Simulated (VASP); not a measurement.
# MgC2 (P4_2/mnm) in VASP: further runs

Aim: see how the results for MgC2 move with the level of theory and the settings. Levels: revPBE+D4, PBE, LDA. Tasks: single point.

Everything below comes from runs of VASP 6.6.1. Logs are shortened: lines on timing, memory, paths and dates and some standing lists are left out, and cuts for length are marked.

### Step 1. The cell of the first run

The structure is tetragonal, space group P4_2/mnm (No. 136). The conventional cell has a = 3.977 Å, b = 3.977 Å, c = 5.020 Å, α = 90.00°, β = 90.00°, γ = 90.00°. Mg (site symmetry mmm) has 10 C at 2.18 to 2.88 Å within 2.9 Å. Within 1.7 Å of C (site symmetry m2m) lie 1 C at 1.26 Å.

### Step 2. Single point, revPBE+D4

The input, INCAR:

```
PREC = Accurate ; ENCUT = 520
EDIFF = 1E-6 ; ISMEAR = 0
SIGMA = 0.01 ; LREAL = F
LASPH = T ; NELM = 60
ALGO = Normal ; ISIF = 2
LWAVE = F ; LCHARG = T
GGA = RE ; IVDW = 13
LELF = T ; LVHAR = T
NBANDS = 19
```

The input, KPOINTS:

```
Automatic mesh
0
Gamma
  7 7 6
```

The input, POSCAR:

```
MgC2
1.0
    3.9769418486      0.0000000000      0.0000000000
    0.0000000000      3.9769418486      0.0000000000
    0.0000000000      0.0000000000      5.0201170420
Mg C
2 4
Direct
    0.0000000000      0.0000000000      0.5000000000
    0.5000000000      0.5000000000      0.0000000000
    0.3876550000      0.6123450000      0.5000000000
    0.6123450000      0.3876550000      0.5000000000
    0.8876550000      0.8876550000      0.0000000000
    0.1123450000      0.1123450000      0.0000000000
```

Potentials or basis: VASP PAW PBE potentials, release 64 (Mg, C).

Run with:

```console
$ cat potpaw_PBE.64/Mg/POTCAR potpaw_PBE.64/C/POTCAR > POTCAR
$ mpirun -np 1 vasp_std > vasp.out
```

OUTCAR:

```text
PREC = Accurate
   ENCUT = 520
   EDIFF = 1E-6
   ISMEAR = 0
   LREAL = F
   LASPH = T
   NELM = 60
   ISIF = 2
   GGA = RE
   IVDW = 13

 ion  position               nearest neighbor table
   1  0.000  0.000  0.500-   3 2.18   4 2.18   5 2.59   6 2.59   5 2.59   6 2.59
   2  0.500  0.500  0.000-   5 2.18   6 2.18   3 2.59   4 2.59   3 2.59   4 2.59
   3  0.388  0.612  0.500-   4 1.26   1 2.18   2 2.59   2 2.59
   4  0.612  0.388  0.500-   3 1.26   1 2.18   2 2.59   2 2.59
   5  0.888  0.888  0.000-   6 1.26   2 2.18   1 2.59   1 2.59
   6  0.112  0.112  0.000-   5 1.26   2 2.18   1 2.59   1 2.59

  LATTYP: Found a simple tetragonal cell.
 ALAT       =     3.9769418486
 C/A-ratio  =     1.2623058705

  Lattice vectors:

 A1 = (   3.9769418486,   0.0000000000,   0.0000000000)
 A2 = (   0.0000000000,   3.9769418486,   0.0000000000)
 A3 = (   0.0000000000,   0.0000000000,   5.0201170420)

Analysis of symmetry for initial positions (statically):
=====================================================================
 Subroutine PRICEL returns:
 Original cell was already a primitive cell.

 Routine SETGRP: Setting up the symmetry group for a
 simple tetragonal supercell.

 Subroutine GETGRP returns: Found 16 space group operations
 (whereof  8 operations were pure point group operations)
 out of a pool of 16 trial point group operations.

The static configuration has the point symmetry D_2h.
 The point group associated with its full space group is D_4h.

Analysis of symmetry for dynamics (positions and initial velocities):
=====================================================================
 Subroutine PRICEL returns:
 Original cell was already a primitive cell.

 Routine SETGRP: Setting up the symmetry group for a
 simple tetragonal supercell.

 Subroutine GETGRP returns: Found 16 space group operations
 (whereof  8 operations were pure point group operations)
 out of a pool of 16 trial point group operations.

The dynamic configuration has the point symmetry D_2h.
 The point group associated with its full space group is D_4h.

 Subroutine INISYM returns: Found 16 space group operations
 (whereof  8 operations are pure point group operations),
 and found     1 'primitive' translations

----------------------------------------------------------------------------------------

                                     Primitive cell

  volume of cell :      79.3985

  direct lattice vectors                    reciprocal lattice vectors
     3.976941849  0.000000000  0.000000000     0.251449490  0.000000000  0.000000000
     0.000000000  3.976941849  0.000000000     0.000000000  0.251449490  0.000000000
     0.000000000  0.000000000  5.020117042     0.000000000  0.000000000  0.199198543

  length of vectors
     3.976941849  3.976941849  5.020117042     0.251449490  0.251449490  0.199198543

  position of ions in fractional coordinates (direct lattice)
     0.000000000  0.000000000  0.500000000
     0.500000000  0.500000000  0.000000000
     0.387655000  0.612345000  0.500000000
     0.612345000  0.387655000  0.500000000
     0.887655000  0.887655000  0.000000000
     0.112345000  0.112345000  0.000000000

  ion indices of the primitive-cell ions
   primitive index   ion index
                 1           1
                 2           2
                 3           3
                 4           4
                 5           5
                 6           6

----------------------------------------------------------------------------------------

 KPOINTS: Automatic mesh

Automatic generation of k-mesh.
 Grid dimensions read from file:
 generate k-points for:    7    7    6

 Generating k-lattice:

  Cartesian coordinates                     Fractional coordinates (reciprocal lattice)
     0.035921356  0.000000000  0.000000000     0.142857143  0.000000000  0.000000000
     0.000000000  0.035921356  0.000000000     0.000000000  0.142857143  0.000000000
     0.000000000  0.000000000  0.033199757     0.000000000  0.000000000  0.166666667

  Length of vectors
     0.035921356  0.035921356  0.033199757

  Shift w.r.t. Gamma in fractional coordinates (k-lattice)
     0.000000000  0.000000000  0.000000000

 Subroutine IBZKPT returns following result:
 ===========================================

 Found     40 irreducible k-points:

 Following reciprocal coordinates:
            Coordinates               Weight
  0.000000  0.000000  0.000000      1.000000
  0.142857  0.000000  0.000000      4.000000
  0.285714  0.000000  0.000000      4.000000
  0.428571  0.000000  0.000000      4.000000
  0.142857  0.142857  0.000000      4.000000
  0.285714  0.142857  0.000000      8.000000
[... 16 lines left out ...]
  0.285714  0.000000  0.333333      8.000000
  0.428571  0.000000  0.333333      8.000000
 [... further k-points ...]
   k-points           NKPTS =     40   k-points in BZ     NKDIM =     40   number of bands    NBANDS=     19
   number of dos      NEDOS =    301   number of ions     NIONS =      6
   total plane-waves  NPLWV =  36000
   dimension x,y,z NGX =    30 NGY =   30 NGZ =   40
   dimension x,y,z NGXF=    60 NGYF=   60 NGZF=   80
   ions per type =               2   4
   NGX,Y,Z   is equivalent  to a cutoff of  12.54, 12.54, 13.25 a.u.
   NGXF,Y,Z  is equivalent  to a cutoff of  25.08, 25.08, 26.49 a.u.
 SYSTEM =  unknown system
   PREC   = accura    normal or accurate (medium, high low for compatibility)
   ISTART =      0    job   : 0-new  1-cont  2-samecut
   ICHARG =      2    charge: 1-file 2-atom 10-const
   ISPIN  =      1    spin polarized calculation?
   LNONCOLLINEAR =      F non collinear calculations
   LSORBIT =      F    spin-orbit coupling
   LASPH  =      T    aspherical Exc in radial PAW
   ENCUT  =  520.0 eV  38.22 Ry    6.18 a.u.   7.39  7.39  9.33*2*pi/ulx,y,z
   NELM   =     60;   NELMIN=  2; NELMDL= -5     # of ELM steps
   EDIFF  = 0.1E-05   stopping-criterion for ELM
   LREAL  =      F    real-space projection
   EDIFFG = 0.1E-04   stopping-criterion for IOM
   NSW    =      0    number of steps for IOM
   IBRION =     -1    ionic relax: 0-MD 1-quasi-New 2-CG
   NFREE  =      0    steps in history (QN), initial steepest desc. (CG)
   ISIF   =      2    stress and relaxation
   ISYM   =      2    0-nonsym 1-usesym 2-fastsym
   POTIM  = 0.5000    time-step for ionic-motion
   TEBEG  =    0.0;   TEEND  =   0.0 temperature during run
   PSTRESS=    0.0 pullay stress
   NELECT =      20.0000    total number of electrons
   NUPDOWN=      -1.0000    fix difference up-down
   EMIN   =  10.00;   EMAX   =-10.00  energy-range for DOS
   EFERMI =   0.00;   METHOD = LEGACY
   ISMEAR =     0;   SIGMA  =   0.01  broadening in eV -4-tet -1-fermi 0-gaus
   EFERMI_NEDOS =   21; number of points for ismear=-14 and -15
   IALGO  =     38    algorithm
   IMIX   =      4    mixing-type and parameters
     AMIX     =   0.40;   BMIX     =  1.00
     AMIX_MAG =   1.60;   BMIX_MAG =  1.00
  volume/ion in A,a.u.               =      13.23        89.30
  Fermi-wavevector in a.u.,A,eV,Ry     =   1.033905  1.953798 14.544083  1.068960
  Thomas-Fermi vector in A             =   2.168175
   LORBIT       =      0    0 simple, 1 ext, 2 COOP (PROOUT), +10 PAW based schemes
   GGA     = RE    functional components
   LHFCALC =     F    Hartree Fock is set to
   AEXX    =    0.0000 exact exchange contribution
   IVDW    =    13    specifies the selected vdW correction
   LEPSILON=     F    determine dielectric tensor
   LRPA    =     F    only Hartree local field effects (RPA)
 non-spin polarized calculation
 Gauss-broadening in eV      SIGMA  =   0.01
  energy-cutoff  :      520.00
  volume of cell :       79.40
 maximum number of plane-waves:      2179
 NGX is ok and might be reduce to    30
   NGX = 15   NGY = 15   NGZ = 19

 number of electron      20.0000001 magnetization

 Free energy of the ion-electron system (eV)
  ---------------------------------------------------
  ext. energy  EPLUGINS =         0.00000000
  ---------------------------------------------------
  free energy    TOTEN  =       -35.77740683 eV

  energy without entropy =      -35.77740683  energy(sigma->0) =      -35.77740683

 E-fermi :   1.2056     XC(G=0):  -9.2884

 val. band max:        1.0870587833   @ k =   0.4286   0.4286   0.5000
 cond. band min:       3.7375979278   @ k =   0.0000   0.0000   0.0000
 fundamental gap:      2.6505391444
 Fermi energy:         1.2056435880

 k-point     1 :       0.0000    0.0000    0.0000
  band No.  band energies     occupation
      1     -11.7431      2.00000
      2     -10.9112      2.00000
      3      -2.2456      2.00000
      4      -2.0121      2.00000
      5      -2.0121      2.00000
      6      -1.8066      2.00000
[... 11 lines left out ...]
     18      12.0167      0.00000
     19      12.5348      0.00000

 k-point     2 :       0.1429    0.0000    0.0000
  band No.  band energies     occupation
      1     -11.6799      2.00000
      2     -10.9219      2.00000
      3      -2.3851      2.00000
      4      -2.3585      2.00000
      5      -2.1223      2.00000
      6      -1.5391      2.00000
[... 11 lines left out ...]
     18      11.5985      0.00000
     19      12.3014      0.00000

 k-point     3 :       0.2857    0.0000    0.0000
  band No.  band energies     occupation
      1     -11.5099      2.00000
      2     -10.9714      2.00000
      3      -2.9376      2.00000
      4      -2.8924      2.00000
      5      -1.7647      2.00000
      6      -1.1902      2.00000
[... 11 lines left out ...]
     18      11.1530      0.00000
     19      11.9513      0.00000

 k-point     4 :       0.4286    0.0000    0.0000
  band No.  band energies     occupation
      1     -11.2895      2.00000
      2     -11.0931      2.00000
      3      -3.2840      2.00000
      4      -3.2515      2.00000
      5      -1.2149      2.00000
      6      -0.7793      2.00000
[... 407 lines left out ...]
     18      11.8425      0.00000
     19      12.6173      0.00000

 k-point    23 :       0.2857    0.0000    0.3333
  band No.  band energies     occupation
      1     -11.3594      2.00000
      2     -11.0872      2.00000
      3      -3.3141      2.00000
      4      -3.2145      2.00000
      5      -1.2613      2.00000
      6      -1.1008      2.00000
[... 11 lines left out ...]
     18      11.5740      0.00000
     19      12.2836      0.00000

 k-point    24 :       0.4286    0.0000    0.3333
  band No.  band energies     occupation
      1     -11.2127      2.00000
      2     -11.1130      2.00000
      3      -3.6327      2.00000
      4      -3.5937      2.00000
      5      -0.7468      2.00000
      6      -0.6638      2.00000
[... 11 lines left out ...]
     18      11.8304      0.00000
     19      12.2099      0.00000

 [... further k-points ...]

------------------------ aborting loop because EDIFF is reached ----------------------------------------

  DFT-D4 for vdW energy calculation

  Edisp (eV):   -2.17116

  FORCE on cell =-STRESS in cart. coord.  units (eV):
  Direction    XX          YY          ZZ          XY          YZ          ZX
  --------------------------------------------------------------------------------------
  -------------------------------------------------------------------------------------
  Total      -2.43030    -2.43030    -1.34045     0.00000     0.00000     0.00000
  in kB     -49.04095   -49.04095   -27.04895     0.00000     0.00000     0.00000
  external pressure =      -41.71 kB  Pullay stress =        0.00 kB

 VOLUME and BASIS-vectors are now :
 -----------------------------------------------------------------------------
  energy-cutoff  :      520.00
  volume of cell :       79.40
      direct lattice vectors                 reciprocal lattice vectors
     3.976941849  0.000000000  0.000000000     0.251449490  0.000000000  0.000000000
     0.000000000  3.976941849  0.000000000     0.000000000  0.251449490  0.000000000
     0.000000000  0.000000000  5.020117042     0.000000000  0.000000000  0.199198543

 POSITION                                       TOTAL-FORCE (eV/Angst)
 -----------------------------------------------------------------------------------
      0.00000      0.00000      2.51006         0.000000      0.000000      0.000000
      1.98847      1.98847      0.00000         0.000000      0.000000      0.000000
      1.54168      2.43526      2.51006         0.164651     -0.164651      0.000000
      2.43526      1.54168      2.51006        -0.164651      0.164651      0.000000
      3.53015      3.53015      0.00000         0.164651      0.164651      0.000000
      0.44679      0.44679      0.00000        -0.164651     -0.164651      0.000000
 -----------------------------------------------------------------------------------
    total drift:                               -0.000000     -0.000000      0.000000

  FREE ENERGIE OF THE ION-ELECTRON SYSTEM (eV)
  ---------------------------------------------------
  free  energy   TOTEN  =       -37.9485640486 eV

  energy  without entropy=      -37.9485640486  energy(sigma->0) =      -37.94856405
```

Wall time 36 s (1 thread of Intel Xeon Platinum 8488C (Sapphire Rapids), shared host); peak memory 0.21 GiB.

Results:

```yaml
Free_energy: -37.9486 eV
Pressure: -4.2 GPa
Largest_force: 0.233 eV/Å
Band_gap_on_the_k_mesh: 2.65 eV, indirect (least direct gap 3.00 eV)
Dispersion_energy_per_atom: -0.362 eV
```

Forces on the atoms (eV/Å):
```
Mg   0.000  0.000  0.000
Mg   0.000  0.000  0.000
C    0.165 -0.165  0.000
C   -0.165  0.165  0.000
C    0.165  0.165  0.000
C   -0.165 -0.165  0.000
```

Levels at points of the mesh, in eV from the valence-band top:
```
           k point  band 7  band 8  band 9  band 10  band 11  band 12  band 13  band 14
(0.00, 0.00, 0.00)   -1.31   -0.40   -0.35    -0.35     2.65     5.22     5.57     5.57
(0.00, 0.00, 0.50)   -0.67   -0.67   -0.31    -0.31     3.69     3.69     5.71     5.71
```

Caveat: the PAW data sets were made with another functional, which shifts forces and pressure a little. A k mesh can miss the band edges.

### Step 3. Single point, revPBE+D4

This run uses another cell than the first one, of 13.49 Å³/atom, 1.020 times its volume.

The input, INCAR:

```
ALGO     = Normal         # electronic algorithm
EDIFF    = 1E-6           # SCF threshold, eV
ENCUT    = 520            # plane-wave cutoff, eV
GGA      = RE             # functional
ISIF     = 2              # what is computed and relaxed
ISMEAR   = 0              # smearing method
IVDW     = 13             # dispersion correction
LASPH    = T              # aspherical terms in the spheres
LCHARG   = T              # write CHGCAR
LELF     = T              # ELF
LREAL    = F              # projectors in reciprocal space
LVHAR    = T            
LWAVE    = F              # write WAVECAR
NBANDS   = 19             # bands
NELM     = 80             # most SCF steps
PREC     = Accurate       # precision mode
SIGMA    = 0.01           # smearing width, eV
```

The input, KPOINTS:

```
k-points
0
Gamma
  7 7 6
```

POSCAR: that of step 2 with these lines changed.

```diff
@@ -2,5 +2,5 @@
 1.0
-    3.9769418486      0.0000000000      0.0000000000
-    0.0000000000      3.9769418486      0.0000000000
-    0.0000000000      0.0000000000      5.0201170420
+    4.0027668699      0.0000000000      0.0000000000
+    0.0000000000      4.0027668699      0.0000000000
+    0.0000000000      0.0000000000      5.0527161180
 Mg C
```

Potentials or basis: VASP PAW PBE potentials, release 64 (Mg, C).

Run with:

```console
$ cat potpaw_PBE.64/Mg/POTCAR potpaw_PBE.64/C/POTCAR > POTCAR
$ mpirun -np 1 vasp_std > vasp.out
```

Wall time 36 s (1 thread of Intel Xeon Platinum 8488C (Sapphire Rapids), shared host); peak memory 0.21 GiB.

Results (log left out):

```
Free energy                : -37.8961 eV
Pressure                   : -6.6 GPa
Largest force              : 0.735 eV/Å
Band gap on the k mesh     : 2.67 eV, indirect (least direct gap 3.01 eV)
Dispersion energy per atom : -0.356 eV
```

Forces in eV/Å, atoms in the order of the input:
```
Mg   0.000  0.000  0.000
Mg   0.000  0.000  0.000
C    0.520 -0.520  0.000
C   -0.520  0.520  0.000
C    0.520  0.520  0.000
C   -0.520 -0.520  0.000
```

Stress tensor (GPa, compression positive):
```
-7.78  0.00  0.00
 0.00 -7.78  0.00
 0.00  0.00 -4.27
```

Levels at points of the mesh, in eV from the valence-band top:
```
           k point  band 8  band 9  band 10  band 11  band 12  band 13
(0.00, 0.00, 0.00)   -0.38   -0.33    -0.33     2.67     5.19     5.53
(0.00, 0.00, 0.50)   -0.64   -0.30    -0.30     3.69     3.69     5.65
```

Caveat: the PAW data sets were made with another functional, which shifts forces and pressure a little. revPBE gaps usually lie below the measured ones, often by a third to a half.

[end of part 1 of 2]

In VASP's log, the TOTEN of an electronic step leaves out the dispersion correction, which the final TOTEN includes.
